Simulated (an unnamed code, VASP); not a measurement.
# Li in two plane-wave programs, part 2 of 2

One calculation is typed for both programs; each brings its own data sets. How far apart do they land? Of the first pair: The structure shown is the start of the unnamed-code relaxation below; VASP solves that cell, so the two are compared at the walk's first step.

VASP 6.6.1 and the unnamed code.

So far. Step 4 (Comparison): The forces differ by 0.4 meV/Å r.m.s., which is 1.0 % of the r.m.s. force of 0.040 eV/Å (both taken over all components). Where the cell holds vacuum, a pressure given here is an average over it and none of the material. Step 5 (unnamed code: relaxation, PBEsol): This is the run of step 2 again, met here at its other cell.

### Step 6. VASP: single point, PBEsol, relaxed cell, pair 2

Level of this step: PBEsol; plane waves and PAW (Li_sv) (VASP).

The same cell, functional, mesh and smearing now go to VASP, with its own data sets.

Contents of INCAR:

```
SYSTEM = Li
PREC = Accurate
ENCUT = 650
EDIFF = 1E-06
NELM = 120
ISMEAR = 0
SIGMA = 0.1
LREAL = .FALSE.
ALGO = Normal
GGA = PS
NBANDS = 13
LORBIT = 11
LWAVE = .FALSE.
LCHARG = .FALSE.
ISIF = 2
LDIPOL = .TRUE.
IDIPOL = 3
DIPOL = 0.5 0.5 0.263
LVHAR = .TRUE.
LASPH = .TRUE.
GGA_COMPAT = .FALSE.
NELMDL = -8
KPAR = 2
```

Contents of POSCAR:

```
Li
1.0
    1.6383055727      2.5432424390      0.0000000000
   -1.6383055727      2.5432424390      0.0000000000
    0.0000000000      0.0000000000     43.5424284720
Li
5
Direct
    0.0000000000      0.0000000000      0.1521273192
    0.5000000000      0.5000000000      0.2063695496
    0.0000000000      0.0000000000      0.2626313093
    0.5000000000      0.5000000000      0.3188930690
    0.0000000000      0.0000000000      0.3731352994
```

Contents of KPOINTS:

```
Automatic mesh
0
Gamma
12 12 1
0 0 0
```

Potentials, in the order of the species: Li_sv (PBE family, release 64).

Run with:

```
> mpirun -np 2 vasp_std
```

Numbers of over 12 decimals in the logs are rounded to 6 here.

The log of the run:

```text
[banner, memory and clock lines left out]
running    2 mpi-ranks, on    1 nodes
[...]
[... a notice as in an earlier step ...]

 LDA part: xc-table for (Slater+PW92), standard interpolation
 POSCAR, INCAR and KPOINTS ok, starting setup
[...]
entering main loop
       N       E                     dE             d eps       ncg     rms          rms(c)
DAV:   1     0.460253467388E+02    0.46025E+02   -0.83717E+03  1358   0.984E+02
DAV:   2     0.702092575762E+01   -0.39004E+02   -0.37729E+02  1453   0.200E+02
DAV:   3    -0.684209644900E+01   -0.13863E+02   -0.13732E+02  2176   0.619E+01
DAV:   4    -0.967102135654E+01   -0.28289E+01   -0.28143E+01  2038   0.494E+01
[...]
DAV:  23    -0.929507783691E+01   -0.12121E-04   -0.73980E-07   964   0.303E-03    0.489E-04
DAV:  24    -0.929508422781E+01   -0.63909E-05   -0.47938E-07   949   0.240E-03    0.306E-04
DAV:  25    -0.929508502618E+01   -0.79837E-06   -0.51648E-08  1014   0.134E-03
   1 F= -.92950850E+01 E0= -.92890821E+01  d E =-.120058E-01
```

From OUTCAR (step 6):

```text
  Total       -0.1146771     -0.1062183     -0.1212788      0.0000000      0.0000000      0.0000000
  in kB       -0.5063631     -0.4690125     -0.5355133      0.0000000      0.0000000      0.0000000
  external PRESSURE =      -0.5036296 kB  Pullay stress =       0.0000000 kB

 POSITION                                       TOTAL-FORCE (eV/Angst)
 -----------------------------------------------------------------------------------
      0.00000      0.00000      6.62399         0.000000     -0.000000     -0.001670
      0.00000      2.54324      8.98583         0.000000      0.000000     -0.000091
      0.00000      0.00000     11.43560         0.000000     -0.000000      0.000000
      0.00000      2.54324     13.88538         0.000000     -0.000000      0.000091
      0.00000      0.00000     16.24722         0.000000     -0.000000      0.001670
 -----------------------------------------------------------------------------------
    total drift:                               -0.000000     -0.000000     -0.000050

  FREE ENERGIE OF THE ION-ELECTRON SYSTEM (eV)
  ---------------------------------------------------
  free  energy   TOTEN  =        -9.2950850262 eV

  energy  without entropy=       -9.2830792595  energy(sigma->0) =       -9.28908214

[... 1 part as in an earlier step ...]

[... 2 further parts left out ...]
[key lines of the parts left out:]
E-fermi :  -2.1149
```

The run ends at a pressure of -0.05 GPa, with forces up to 0.0017 eV/Å.

### Step 7. Comparison

Where the cell holds vacuum, a pressure given here is an average over it and none of the material.

### Step 8. The unnamed code: relaxation, PBEsol

This run makes the geometry at which the two programs are then compared.

The structure compared here is the end of the unnamed-code relaxation.

Contents of input.yaml:

```yaml
crystal:
  lattice:
    - [1.6383055727, 2.543242439, 0.0]
    - [-1.6383055727, 2.543242439, 0.0]
    - [0.0, 0.0, 43.542428472]
  atoms:
    - { symbol: Li, position: [0.0, 0.0, 0.1521273192] }
    - { symbol: Li, position: [0.5, 0.5, 0.2063695496] }
    - { symbol: Li, position: [0.0, 0.0, 0.2626313093] }
    - { symbol: Li, position: [0.5, 0.5, 0.318893069] }
    - { symbol: Li, position: [0.0, 0.0, 0.3731352994] }
  periodic: [true, true, false]
kpoints:
  mp_grid: { grid: [12, 12, 1] }
hamiltonian:
  xc: pbesol
  pseudopotentials: { kind: paw, paw: { folder: soft_1 }, xc_functional: pbe }
scf:
  occupations: { method: methfessel_paxton, width: 0.2 }
output:
  forces: true
  stress: true
  eigenvalues: true
relax:
  adjacent_minimum: "off"
  f_tol: 0.001
  max_steps: 60
  cell: { stress_2d_tol: 0.002 }
```

Run with:

```
> dft run input.yaml --threads 8 --pin off --max-ram 16384MiB --backend cpu --events-out ev --progress --plain --runs-dir out
```

The log of the run:

```text
[...]
Crystal: 5 atoms, lattice volume = 362.848 Å³
Basis set: ecut = 420 eV, 7053 PW (Γ), exchange–correlation on 48×48×600 points (8 copies of the dense FFT grid, shifted against one another)
Bands: 13, of which v1, the nominal top of the filled ones, is band 8 counted from 1 (7 counted from 0)
Symmetry: 8 space group operations
[...]
k-points: 43 of 144
[...]
--- Relaxed structure (5 steps of the walk, 5 accepted, 1 SCFs on fresh bases) ---
[...]
cell:  # Å, volume = 362.9282 Å³
    - [1.637841, 2.544523, 0]
    - [-1.637841, 2.544523, 0]
    - [0, 0, 43.542428472]
  atoms:
    - { symbol: Li, position: [0, 0, 0.152123] }
    - { symbol: Li, position: [0.5, 0.5, 0.206374] }
    - { symbol: Li, position: [0, 0, 0.262631] }
    - { symbol: Li, position: [0.5, 0.5, 0.318888] }
    - { symbol: Li, position: [0, 0, 0.373139] }
[key lines of the parts left out:]
SCF converged after 4 iterations
Free energy (F): -1014.446264 eV
Fermi energy:    -3.266778 eV
P = ½ c Tr σ = 0.0001 N/m
```

Wall time 14 s (8 threads of Arm Neoverse V2, shared host); peak memory 0.91 GiB.

### Step 9. VASP: single point, PBEsol, relaxed cell, pair 3

The same cell, functional, mesh and smearing now go to VASP, with its own data sets.

INCAR: that of step 6 with these lines changed.

```diff
@@ -5,4 +5,4 @@
 NELM = 120
-ISMEAR = 0
-SIGMA = 0.1
+ISMEAR = 1
+SIGMA = 0.2
 LREAL = .FALSE.
```

Contents of POSCAR:

```
Li
1.0
    1.6378411399      2.5445227772      0.0000000000
   -1.6378411399      2.5445227772      0.0000000000
    0.0000000000      0.0000000000     43.5424284720
Li
5
Direct
    0.0000000000      0.0000000000      0.1521231316
    0.5000000000      0.5000000000      0.2063741612
    0.0000000000      0.0000000000      0.2626313093
    0.5000000000      0.5000000000      0.3188884574
    0.0000000000      0.0000000000      0.3731394870
```

KPOINTS is that of step 6.

Run with:

```
> mpirun -np 2 vasp_std
```

The log of the run:

```text
[... set-up lines as in an earlier step ...]
 entering main loop
       N       E                     dE             d eps       ncg     rms          rms(c)
DAV:   1     0.435680996312E+02    0.43568E+02   -0.84062E+03  1390   0.985E+02
DAV:   2     0.684145211161E+01   -0.36727E+02   -0.35719E+02  1435   0.199E+02
DAV:   3    -0.693159110615E+01   -0.13773E+02   -0.13644E+02  2171   0.613E+01
DAV:   4    -0.965686792517E+01   -0.27253E+01   -0.27128E+01  2001   0.486E+01
[...]
DAV:  24    -0.928824746539E+01   -0.62153E-05   -0.46712E-07   939   0.201E-03    0.330E-04
DAV:  25    -0.928824850651E+01   -0.10411E-05   -0.77827E-08  1024   0.111E-03    0.664E-05
DAV:  26    -0.928824909864E+01   -0.59213E-06   -0.30140E-08   879   0.676E-04
   1 F= -.92882491E+01 E0= -.92885572E+01  d E =0.924380E-03
```

OUTCAR, selected parts (step 9):

```text
  Total       -0.1162393     -0.1152699     -0.1217788      0.0000000      0.0000000      0.0000000
  in kB       -0.5131483     -0.5088689     -0.5376026      0.0000000      0.0000000      0.0000000
  external PRESSURE =      -0.5198733 kB  Pullay stress =       0.0000000 kB

 POSITION                                       TOTAL-FORCE (eV/Angst)
 -----------------------------------------------------------------------------------
      0.00000      0.00000      6.62381         0.000000     -0.000000     -0.001387
      0.00000      2.54452      8.98603         0.000000      0.000000     -0.000471
      0.00000      0.00000     11.43560         0.000000      0.000000     -0.000000
      0.00000      2.54452     13.88518         0.000000      0.000000      0.000471
      0.00000      0.00000     16.24740         0.000000      0.000000      0.001387
 -----------------------------------------------------------------------------------
    total drift:                                0.000000     -0.000000     -0.000033

  FREE ENERGIE OF THE ION-ELECTRON SYSTEM (eV)
  ---------------------------------------------------
  free  energy   TOTEN  =        -9.2882490986 eV

  energy  without entropy=       -9.2891734788  energy(sigma->0) =       -9.28855723

[... 1 part as in an earlier step ...]

[... 2 further parts left out ...]
[key lines of the parts left out:]
E-fermi :  -2.1090
```

The run ends at a pressure of -0.05 GPa, with forces up to 0.0014 eV/Å.

### Step 10. Differences

Where the cell holds vacuum, a pressure given here is an average over it and none of the material.

### Step 11. Summary of results

* r.m.s. force difference (single point, PBEsol, start cell, pair 1): 0.41 meV/Å
* r.m.s. force difference (single point, PBEsol, relaxed cell, pair 2): 0.56 meV/Å
* r.m.s. force difference (single point, PBEsol, relaxed cell, pair 3): 0.53 meV/Å

What this shows: The r.m.s. force difference is 0.56 meV/Å (single point, PBEsol, relaxed cell, pair 2), within the 12 meV/Å picked in this series as the mark of a large difference. 4 further pairs of this series are not shown here. How closely two codes agree says nothing of how well the functional describes the real material.

[Lines on the potential files, build, host, timing and source positions are cut from VASP's logs without a mark.]

[Logs are printed without paths, hosts, clocks, repeated set-up lines and the standing remarks that a program may print on its own settings, such as how far it seeks lower states.]

[Hosts, paths, dates, database ids (printed as entryN), source tags and the programs' standing remarks are cut or masked in the printed files.]
